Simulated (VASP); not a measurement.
# MoH3: structure and properties in VASP, part 3 of 5

What structure does MoH3 take at this level, and what are its properties? The cell is generated by rule, not measured, and may not be a known phase. The atoms of the start are displaced at random from the sites of a P-3m1 cell.

VASP 6.6.1; PBEsol with D4; plane waves and PAW (H, Mo_sv); invented cell.

Still holding for the runs below: This run has no spin polarisation. Its electron count is odd, so without a moment it is a metal by construction.

So far. Step 3 (Relaxing cell and atoms (PBEsol + D4)): It ends with a largest force of 0.005 eV/Å and a pressure of 0.00 GPa. Step 4 (Single point with fields (PBEsol + D4)): The pressure is 0.01 GPa and the largest force 0.000 eV/Å.

## Step 5: Bands along the symmetry lines (PBEsol + D4)

The mesh alone shows little of the dispersion and can miss band extrema, so KPOINTS_OPT adds a path through the symmetry points after the self-consistent cycle.

INCAR reads:

```
SYSTEM = MoH3
PREC = Accurate
ENCUT = 400
EDIFF = 1E-06
NELM = 100
ISMEAR = -1
SIGMA = 0.05
LREAL = .FALSE.
ALGO = Normal
GGA = PS
IVDW = 13
NBANDS = 22
LORBIT = 11
LWAVE = .FALSE.
LCHARG = .FALSE.
KPAR = 2
```

POSCAR reads:

```
MoH3
1.0
    2.8621239200      0.0000000000      0.0000000000
   -1.4310619600      2.4786720200      0.0000000000
    0.0000000000      0.0000000000      3.7098407600
H Mo
3 1
Direct
    0.6666666670      0.3333333330      0.7395380010
    0.3333333330      0.6666666670      0.2604619990
    0.0000000000      0.0000000000      0.0000000000
    0.0000000000      0.0000000000      0.5000000000
```

KPOINTS reads:

```
Automatic mesh
0
Gamma
11 11 7
0 0 0
```

KPOINTS_OPT reads:

```
Line mode
16
Line-mode
Reciprocal
  0.00000000   0.00000000   0.00000000 GAMMA
  0.50000000   0.00000000   0.00000000 M

  0.50000000   0.00000000   0.00000000 M
  0.33333333   0.33333333   0.00000000 K

  0.33333333   0.33333333   0.00000000 K
  0.00000000   0.00000000   0.00000000 GAMMA

  0.00000000   0.00000000   0.00000000 GAMMA
  0.00000000   0.00000000   0.50000000 A

  0.00000000   0.00000000   0.50000000 A
  0.50000000   0.00000000   0.50000000 L

  0.50000000   0.00000000   0.50000000 L
  0.33333333   0.33333333   0.50000000 H

  0.33333333   0.33333333   0.50000000 H
  0.00000000   0.00000000   0.50000000 A

  0.50000000   0.00000000   0.50000000 L
  0.50000000   0.00000000   0.00000000 M

  0.33333333   0.33333333   0.00000000 K
  0.33333333   0.33333333   0.50000000 H
```

The projector-augmented-wave data sets are H and Mo_sv (PBE family, release 64).

Run with:

```
mpirun -np 2 vasp_std
```

What it wrote:

```text
[... set-up lines as in an earlier step ...]
 entering main loop
       N       E                     dE             d eps       ncg     rms          rms(c)
DAV:   1     0.115109240324E+03    0.11511E+03   -0.75542E+03  4254   0.589E+02
DAV:   2    -0.205494458190E+02   -0.13566E+03   -0.13083E+03  4748   0.233E+02
DAV:   3    -0.227860663672E+02   -0.22366E+01   -0.22267E+01  4994   0.297E+01
[... 5 lines left out ...]
DAV:   9    -0.211832031853E+02    0.28691E-04   -0.11065E-03  4652   0.218E-01    0.103E-01
DAV:  10    -0.211832302778E+02   -0.27093E-04   -0.99562E-05  4796   0.707E-02    0.305E-02
DAV:  11    -0.211832296725E+02    0.60536E-06   -0.42476E-06  4664   0.120E-02
   1 F= -.21737099E+02 E0= -.21733081E+02  d E =-.803580E-02
 Start KPOINTS_OPT (optional k-point list driver)
k-point batch [1-94\144]
       N       E                     dE             ncg
DAV:   1    -0.105149960676E+05   -0.50850E+05     4200
DAV:   2    -0.229657090925E+05   -0.12451E+05     4790
DAV:   3    -0.231580649438E+05   -0.19236E+03     5002
DAV:   4    -0.231586787563E+05   -0.61381E+00     4490
DAV:   5    -0.231586836703E+05   -0.49140E-02     4954
DAV:   6    -0.231586837404E+05   -0.70109E-04     4436
DAV:   7    -0.231586837415E+05   -0.11332E-05     3670
DAV:   8    -0.231586837417E+05   -0.12714E-06     2830
k-point batch [95-144\144]
       N       E                     dE             ncg
DAV:   1     0.141744105475E+05   -0.36645E+05     2264
DAV:   2     0.763559419018E+04   -0.65388E+04     2536
DAV:   3     0.753203534062E+04   -0.10356E+03     2668
DAV:   4     0.753169600446E+04   -0.33934E+00     2356
DAV:   5     0.753169327111E+04   -0.27334E-02     2680
DAV:   6     0.753169323278E+04   -0.38327E-04     2296
DAV:   7     0.753169323218E+04   -0.59356E-06     1930
```

It took 22 s on 2 MPI ranks of AMD EPYC 7R43, shared host; peak memory 0.27 GiB.

Parts of OUTCAR (step 5):

```text
   k-points           NKPTS =     94   k-points in BZ     NKDIM =     94   number of bands    NBANDS=     22

   NELECT =      17.0000    total number of electrons

 E-fermi :   7.5158

 k-point     1 :       0.0000    0.0000    0.0000
  band No.  band energies     occupation
    ...
      5      -3.0619      2.00000
      6       1.7217      2.00000
      7       5.6642      2.00000
      8       6.3411      2.00000
      9       6.3411      2.00000
     10       9.1257      0.00000
     11       9.1257      0.00000
     12      17.0320      0.00000
     13      17.5822      0.00000
     14      19.5772      0.00000
    ...

  DFT-D4 for vdW energy calculation

  Edisp (eV):   -0.55387

  Total      -0.00344    -0.00344    -0.01729     0.00000    -0.00000     0.00000
  in kB      -0.20947    -0.20947    -1.05245     0.00000    -0.00000     0.00000
  external pressure =       -0.49 kB  Pullay stress =        0.00 kB

 POSITION                                       TOTAL-FORCE (eV/Angst)
 -----------------------------------------------------------------------------------
      1.43106      0.82622      2.74357         0.000000      0.000000     -0.000383
     -0.00000      1.65245      0.96627        -0.000000      0.000000      0.000383
      0.00000      0.00000      0.00000         0.000000      0.000000      0.000000
      0.00000      0.00000      1.85492         0.000000      0.000000      0.000000
 -----------------------------------------------------------------------------------
    total drift:                               -0.000000     -0.000000      0.000000

  FREE ENERGIE OF THE ION-ELECTRON SYSTEM (eV)
  ---------------------------------------------------
  free  energy   TOTEN  =       -21.7370990167 eV

  energy  without entropy=      -21.7290632196  energy(sigma->0) =      -21.73308112

[... 8 parts as in an earlier step ...]

[... 8 further parts left out ...]
```

Spin-orbit coupling is off here; it would split degenerate levels.

This step gave:

| Item | Value |
| --- | --- |
| SCF cycles | 11 |
| bands | 22 |
| pressure | -0.04905 GPa |

The electronic bands at the labelled points (eV, zero at the Fermi level; # counts the bands kept):

```
          point     #2     #3     #4     #5    #6    #7    #8
              Γ  -5.79  -1.85  -1.17  -1.17  1.61  1.61  9.52
0.47 of the way  -5.24  -4.49  -1.42   0.35  1.25  4.25  7.63
              M  -5.39  -4.33  -3.00   0.67  3.40  5.86  7.50
0.47 of the way  -5.31  -4.77  -2.54  -0.01  3.29  5.50  6.54
              K  -5.72  -5.42  -1.35  -1.35  4.11  4.11  4.85
0.47 of the way  -5.55  -4.55  -1.76   0.45  1.50  5.63  6.68
              Γ  -5.79  -1.85  -1.17  -1.17  1.61  1.61  9.52
0.53 of the way  -6.30  -1.59  -1.14  -1.14  1.41  1.41  5.50
              A  -7.62  -1.11  -1.11  -0.69  1.25  1.25  2.89
0.47 of the way  -6.51  -2.68  -0.84  -0.06  0.32  0.88  5.91
              L  -3.96  -3.82  -1.45   0.11  0.78  3.41  7.30
0.47 of the way  -4.41  -3.38  -1.96  -0.28  0.81  4.09  7.14
              H  -5.93  -1.99  -1.87  -1.87  0.83  6.14  6.14
0.47 of the way  -5.73  -3.13  -1.08  -0.41  0.35  1.80  6.81
              A  -7.62  -1.11  -1.11  -0.69  1.25  1.25  2.89
      jump to L  -3.96  -3.82  -1.45   0.11  0.78  3.41  7.30
0.47 of the way  -4.90  -3.85  -2.61   0.34  3.41  3.48  7.36
              M  -5.39  -4.33  -3.00   0.67  3.40  5.86  7.50
      jump to K  -5.72  -5.42  -1.35  -1.35  4.11  4.11  4.85
0.53 of the way  -5.83  -4.09  -1.67  -1.67  3.45  5.17  5.17
              H  -5.93  -1.99  -1.87  -1.87  0.83  6.14  6.14
```

Of the projections kept (H, Mo), the largest for each band there; the rest of the weight can lie on other orbitals:

```
point       #2       #3       #4       #5       #6       #7       #8
    Γ  Mo 0.79   H 0.79  Mo 0.98  Mo 0.98  Mo 1.00  Mo 1.00  Mo 0.51
    M  Mo 0.66   H 0.68  Mo 0.97  Mo 0.98  Mo 1.00  Mo 0.94   H 0.57
    K  Mo 0.60  Mo 0.59  Mo 0.99  Mo 0.99  Mo 0.86  Mo 0.86  Mo 0.93
    Γ  Mo 0.79   H 0.79  Mo 0.98  Mo 0.98  Mo 1.00  Mo 1.00  Mo 0.51
    A   H 0.74  Mo 0.98  Mo 0.98  Mo 0.93  Mo 0.99  Mo 0.99   H 1.00
    L  Mo 0.98   H 0.75   H 0.68  Mo 0.98  Mo 0.97  Mo 1.00  Mo 0.84
```

The electronic bands as a text plot (rows in eV, shown from -8.0 to 2.9 only):

```
    2.7 |              *          *     *        *      *
    2.2 | *   *         *  *                                   *
    1.8 |*                  ***        *          *
    1.3 | ****            **   *****  *              ***
    0.8 |    ****        *         ***   ********  **      *    *
    0.4 |   *    *                  * ***        *** *  ***
   -0.1 |         *    ** *          **  ***       **  *
   -0.5 | **       *  *           ****      *    ******
   -1.0 |***         *    **********  *         * *   *
   -1.4 |   *       **   *      *  *     **  * ***    *     **
   -1.9 |    *        ***    ***    *  **  *****     * *      ***
   -2.3 |*    *   **                 *       *      *   *
   -2.8 |      ***          *         ***      **  *     ***
   -3.2 | *                *                *    **            *
   -3.7 |                                ***           **
   -4.1 |  * ****                        * *           * ***  *
   -4.6 |   *    **   *****             *   *           *
   -5.1 |   *      * *   **                     *        *   *
   -5.5 | ** * ******      **          *     * * *        ***
   -6.0 |*    *     *****    ***      *       *   *         *****
   -6.4 |          *  *         *            * *   *
   -6.9 |         *              *   *      *   *
   -7.3 |        *     *            ***    *     ****
   -7.8 |     ***       *         ***  ****          *******
         Γ      M   K        Γ    A      L    H      A|L  M|K   H
```

There is no gap at this level.

## Step 6: Density of states (PBEsol + D4)

Here the states are counted by energy and projected on the atoms. The mesh is finer than in the run before.

Edit INCAR of step 5 so:

```diff
@@ -5,3 +5,3 @@
 NELM = 100
-ISMEAR = -1
+ISMEAR = -5
 SIGMA = 0.05
@@ -16 +16,2 @@
 KPAR = 2
+NEDOS = 2001
```

POSCAR is that of step 5.

KPOINTS reads:

```
Automatic mesh
0
Gamma
16 16 11
0 0 0
```

Run with:

```
mpirun -np 2 vasp_std
```

What it wrote:

```text
[... set-up lines as in an earlier step ...]
 entering main loop
       N       E                     dE             d eps       ncg     rms          rms(c)
DAV:   1     0.111355017702E+03    0.11136E+03   -0.75807E+03 12820   0.590E+02
DAV:   2    -0.206693871996E+02   -0.13202E+03   -0.12750E+03 14598   0.230E+02
DAV:   3    -0.227755407105E+02   -0.21062E+01   -0.20963E+01 15194   0.289E+01
[... 7 lines left out ...]
DAV:  11    -0.211656100918E+02   -0.22689E-05   -0.51687E-06 14454   0.150E-02    0.705E-03
DAV:  12    -0.211656112893E+02   -0.11975E-05   -0.61527E-07 11578   0.652E-03    0.151E-03
DAV:  13    -0.211656112849E+02    0.44058E-08   -0.84204E-08  6810   0.199E-03
   1 F= -.21719481E+02 E0= -.21719481E+02  d E =0.000000E+00
 -----------------------------------------------------------------------------
|                                                                             |
|           W    W    AA    RRRRR   N    N  II  N    N   GGGG   !!!           |
|           W    W   A  A   R    R  NN   N  II  NN   N  G    G  !!!           |
|           W    W  A    A  R    R  N N  N  II  N N  N  G       !!!           |
|           W WW W  AAAAAA  RRRRR   N  N N  II  N  N N  G  GGG   !            |
|           WW  WW  A    A  R   R   N   NN  II  N   NN  G    G                |
|           W    W  A    A  R    R  N    N  II  N    N   GGGG   !!!           |
|                                                                             |
|     Tetrahedron method does not include variations of the Fermi             |
|     occupations, so forces and stress will be inaccurate. We suggest        |
|     using a different smearing scheme ISMEAR = 1 or 2 for metals in         |
|     relaxations.                                                            |
|                                                                             |
 -----------------------------------------------------------------------------
```

The job ended after 39 s (2 MPI ranks; peak memory 0.37 GiB; 75 s of CPU time).

OUTCAR, selected parts (step 6):

```text
   k-points           NKPTS =    285   k-points in BZ     NKDIM =    285   number of bands    NBANDS=     22

   NELECT =      17.0000    total number of electrons

 E-fermi :   7.5228

 k-point     1 :       0.0000    0.0000    0.0000
  band No.  band energies     occupation
    ...
      5      -3.0597      2.00000
      6       1.7201      2.00000
      7       5.6586      2.00000
      8       6.3139      2.00000
      9       6.3139      2.00000
     10       9.1182      0.00000
     11       9.1182      0.00000
     12      17.0391      0.00000
     13      17.5725      0.00000
     14      19.5804      0.00000
    ...

  DFT-D4 for vdW energy calculation

  Edisp (eV):   -0.55387

  Total       0.02940     0.02940     0.00021     0.00000     0.00000    -0.00000
  in kB       1.78962     1.78962     0.01260     0.00000     0.00000    -0.00000
  external pressure =        1.20 kB  Pullay stress =        0.00 kB

 POSITION                                       TOTAL-FORCE (eV/Angst)
 -----------------------------------------------------------------------------------
      1.43106      0.82622      2.74357        -0.000000     -0.000000      0.028401
     -0.00000      1.65245      0.96627         0.000000      0.000000     -0.028401
      0.00000      0.00000      0.00000         0.000000      0.000000      0.000000
      0.00000      0.00000      1.85492         0.000000      0.000000      0.000000
 -----------------------------------------------------------------------------------
    total drift:                               -0.000000     -0.000000      0.000000

  FREE ENERGIE OF THE ION-ELECTRON SYSTEM (eV)
  ---------------------------------------------------
  free  energy   TOTEN  =       -21.7194806291 eV

  energy  without entropy=      -21.7194806291  energy(sigma->0) =      -21.71948063

[... 6 parts as in an earlier step ...]

[... 10 further parts left out ...]
```

With tetrahedra the forces and stress of a metal are not exact derivatives of the energy.

Numbers from this step:

| Item | Value |
| --- | --- |
| SCF cycles | 13 |
| irreducible k-points | 285 |
| free energy (TOTEN) | -21.72 eV |
| Fermi energy | 7.523 eV |
| pressure | 0.1197 GPa |
| DOS at the Fermi level | 1.303 states/eV/cell |

The density of states has structure finer than the step of the table below, so its rows give means over 1 eV, whole bins alone (the curve runs from -12.0 to 7.95 eV). Peaks (eV: height): total -5.6: 1.82, -2.0: 1.99, 0.3: 1.91, 1.0: 1.98; Mo d -0.9: 1.12, 0.3: 1.60, 1.0: 1.66, 3.3: 1.39; H s -7.5: 0.386, -5.6: 0.472, -4.3: 0.421, 7.0: 0.353; Mo p -5.6: 0.0874, -4.3: 0.114, -3.0: 0.0498, -2.0: 0.0862.

States under -12.0 eV and over 8.0 eV are left out. Density of states against energy, zero at the Fermi level; means over each step; values in states/eV/cell:

```
energy (eV)   total     Mo d      H s     Mo p
        -11  8.1e-4        0   2.0e-4        0
        -10   0.110   5.8e-4   0.0281  0.00158
         -9   0.242  0.00700   0.0636  0.00750
         -8   0.713    0.139    0.190   0.0232
         -7   0.950    0.298    0.251   0.0295
         -6    1.05    0.349    0.266   0.0447
         -5    1.04    0.345    0.268   0.0562
         -4    1.13    0.455    0.262   0.0638
         -3    1.06    0.563    0.142   0.0395
         -2    1.27    0.743    0.120   0.0461
         -1   0.966    0.710   0.0271   0.0202
          0    1.35     1.09  0.00991   0.0161
          1    1.27     1.07   0.0220   0.0118
          2   0.750    0.579   0.0310   0.0205
          3   0.948    0.721   0.0468   0.0262
          4   0.598    0.375   0.0601   0.0265
          5   0.610    0.331   0.0776   0.0224
          6   0.611    0.263    0.122   0.0113
          7    1.22    0.460    0.248   0.0235
```

The finer mesh and the other smearing move the Fermi level by +0.01 eV from the 11×11×7 run, a small shift, which tests the Fermi level alone. Of the states within 0.3 eV of the Fermi level, the largest shares in the PAW spheres are Mo d 81 %. The rest lies in smaller channels or between the spheres.

## Step 7: Volume scan with PBEsol + D4

An equation of state needs energies on both sides of the minimum, all on one mesh and cutoff.

INCAR reads:

```
SYSTEM = MoH3
PREC = Accurate
ENCUT = 400
EDIFF = 1E-06
NELM = 100
ISMEAR = -1
SIGMA = 0.05
LREAL = .FALSE.
ALGO = Normal
GGA = PS
IVDW = 13
NBANDS = 14
LORBIT = 11
LWAVE = .FALSE.
LCHARG = .FALSE.
KPAR = 2
ISIF = 2
```

POSCAR reads:

```
MoH3
1.0
    2.8036968335      0.0000000000      0.0000000000
   -1.4018484167      2.4280726789      0.0000000000
    0.0000000000      0.0000000000      3.6341084740
H Mo
3 1
Direct
    0.6666666670      0.3333333330      0.7395380010
    0.3333333330      0.6666666670      0.2604619990
    0.0000000000      0.0000000000      0.0000000000
    0.0000000000      0.0000000000      0.5000000000
```

KPOINTS reads:

```
Automatic mesh
0
Gamma
11 11 7
0 0 0
```

Run with:

```
mpirun -np 2 vasp_std
```

What it wrote:

```text
[... set-up lines as in an earlier step ...]
 entering main loop
       N       E                     dE             d eps       ncg     rms          rms(c)
DAV:   1     0.943016903716E+02    0.94302E+02   -0.85945E+03  2648   0.934E+02
DAV:   2    -0.210516322619E+02   -0.11535E+03   -0.11196E+03  3124   0.303E+02
DAV:   3    -0.226093694306E+02   -0.15577E+01   -0.15469E+01  3106   0.360E+01
[... 5 lines left out ...]
DAV:   9    -0.210667746981E+02   -0.20702E-04   -0.10442E-03  2866   0.258E-01    0.974E-02
DAV:  10    -0.210667898230E+02   -0.15125E-04   -0.13924E-04  3028   0.114E-01    0.278E-02
DAV:  11    -0.210667888781E+02    0.94491E-06   -0.88163E-06  2848   0.205E-02
   1 F= -.21656590E+02 E0= -.21653074E+02  d E =-.703204E-02
```

Run time: 8.8 s. Hardware: 2 MPI ranks; peak memory 0.21 GiB.

OUTCAR, selected parts (step 7):

```text
   ENCUT  =  400.0 eV  29.40 Ry    5.42 a.u.   4.57  4.57  5.93*2*pi/ulx,y,z

   NELECT =      17.0000    total number of electrons

 E-fermi :   8.2727

 k-point     1 :       0.0000    0.0000    0.0000
  band No.  band energies     occupation
    ...
      5      -2.7339      2.00000
      6       2.1119      2.00000
      7       6.4093      2.00000
      8       6.9940      2.00000
      9       6.9940      2.00000
     10      10.0502      0.00000
     11      10.0502      0.00000
     12      18.4228      0.00000
     13      18.4872      0.00000
     14      20.9332      0.00000

  DFT-D4 for vdW energy calculation

  Edisp (eV):   -0.58980

  Total       2.33922     2.33922     1.79038     0.00000    -0.00000     0.00000
  in kB     151.49232   151.49232   115.94878     0.00000    -0.00000     0.00000
  external pressure =      139.64 kB  Pullay stress =        0.00 kB

 POSITION                                       TOTAL-FORCE (eV/Angst)
 -----------------------------------------------------------------------------------
      1.40185      0.80936      2.68756        -0.000000      0.000000      0.289509
     -0.00000      1.61872      0.94655         0.000000     -0.000000     -0.289509
      0.00000      0.00000      0.00000         0.000000      0.000000      0.000000
      0.00000      0.00000      1.81705         0.000000      0.000000      0.000000
 -----------------------------------------------------------------------------------
    total drift:                                0.000000      0.000000      0.000000

  FREE ENERGIE OF THE ION-ELECTRON SYSTEM (eV)
  ---------------------------------------------------
  free  energy   TOTEN  =       -21.6565900068 eV

  energy  without entropy=      -21.6495579653  energy(sigma->0) =      -21.65307399

[... 2 parts as in an earlier step ...]

[... 14 further parts left out ...]
```

The scan keeps the cell's shape and the fractional positions fixed.

Numbers from this step:

| Item | Value |
| --- | --- |
| SCF cycles | 11 |
| bands | 14 |
| irreducible k-points | 94 |
| free energy (TOTEN) | -21.66 eV |
| energy at zero smearing | -21.65 eV |
| Fermi energy | 8.273 eV |
| pressure | 13.96 GPa |

Force by atom:

```
atom  x (eV/Å)  y (eV/Å)  z (eV/Å)   size
  H1     0.000     0.000     0.290  0.290
  H2     0.000     0.000    -0.290  0.290
  H3     0.000     0.000     0.000  0.000
 Mo4     0.000     0.000     0.000  0.000
```

The pressure here is 13.96 GPa.

## Rerun: too low a cutoff for the pressure

This study has ENCUT = 400 eV for its scan of the volume. The stress converges more slowly with the cutoff than energy differences do. VASP takes it at a fixed set of plane waves, and what an incomplete set leaves out, the Pulay stress, makes the pressure too low and a relaxed cell too small. VASP doesn't warn of that. The scan shows it: its pressures should equal -dE/dV of its own energies, but lie 1.5 GPa below on average.

The scan's 7 single points are repeated at higher cutoffs. Changes from the first run's INCAR to the rerun's:

```diff
-ENCUT = 400
+ENCUT = 880
```

The runs side by side (E is the free energy, in a Birch-Murnaghan fit):

| run | ENCUT (eV) | pressure less -dE/dV (GPa) | volume at zero pressure (Å³/atom) | volume at the energy's minimum (Å³/atom) | wall time |
| --- | --- | --- | --- | --- | --- |
| first runs | 400 | -1.48 | 6.580 | 6.630 | 68 s on 2 ranks, 7 runs |
| the same again | 400 | -1.48 | 6.580 | 6.630 | 94 s on 2 ranks, 7 runs |
| test | 520 | -0.26 | 6.620 | 6.628 | 2.6 min on 2 ranks, 7 runs |
| test | 680 | -0.07 | 6.626 | 6.628 | 2.3 min on 2 ranks, 7 runs |
| rerun | 880 | -0.03 | 6.627 | 6.628 | 3.4 min on 2 ranks, 7 runs |

The last two rows agree within 0.001 Å³/atom and 0.04 GPa, so the tabulated values have converged to about that. From 880 eV on, VASP warns "PSMAXN for non-local potential too small": the cutoff passes the end of the projectors' tables, which is a reason not to raise it further than needed. The first runs were on 2 MPI ranks of AMD EPYC 7R43 (Zen 3), shared host. The later ones used another build of VASP 6.6.1, on AMD EPYC (Zen 3 and Zen 4) in virtual machines on shared hosts, so their times compare only roughly.

At the higher cutoff the two pressures agree within 0.04 GPa on average. The volume at zero pressure goes from 6.580 to 6.627 Å³/atom, while the volume at the energy's minimum goes from 6.630 to 6.628 Å³/atom. So pressures above at the first cutoff are too low by about 1.4 GPa, and a cell relaxed on them is too small by about 0.7 % in volume. The properties computed on that cell weren't redone in this section.

(Continued in part 4 of 5.)

[Lines on the potential files, build, host, timing and source positions are cut from VASP's logs without a mark.]

[Logs are printed without paths, hosts, clocks, repeated set-up lines and the standing remarks that a program may print on its own settings, such as how far it seeks lower states.]

[Hosts, paths, dates, database ids (printed as entryN), source tags and the programs' standing remarks are cut or masked in the printed files.]
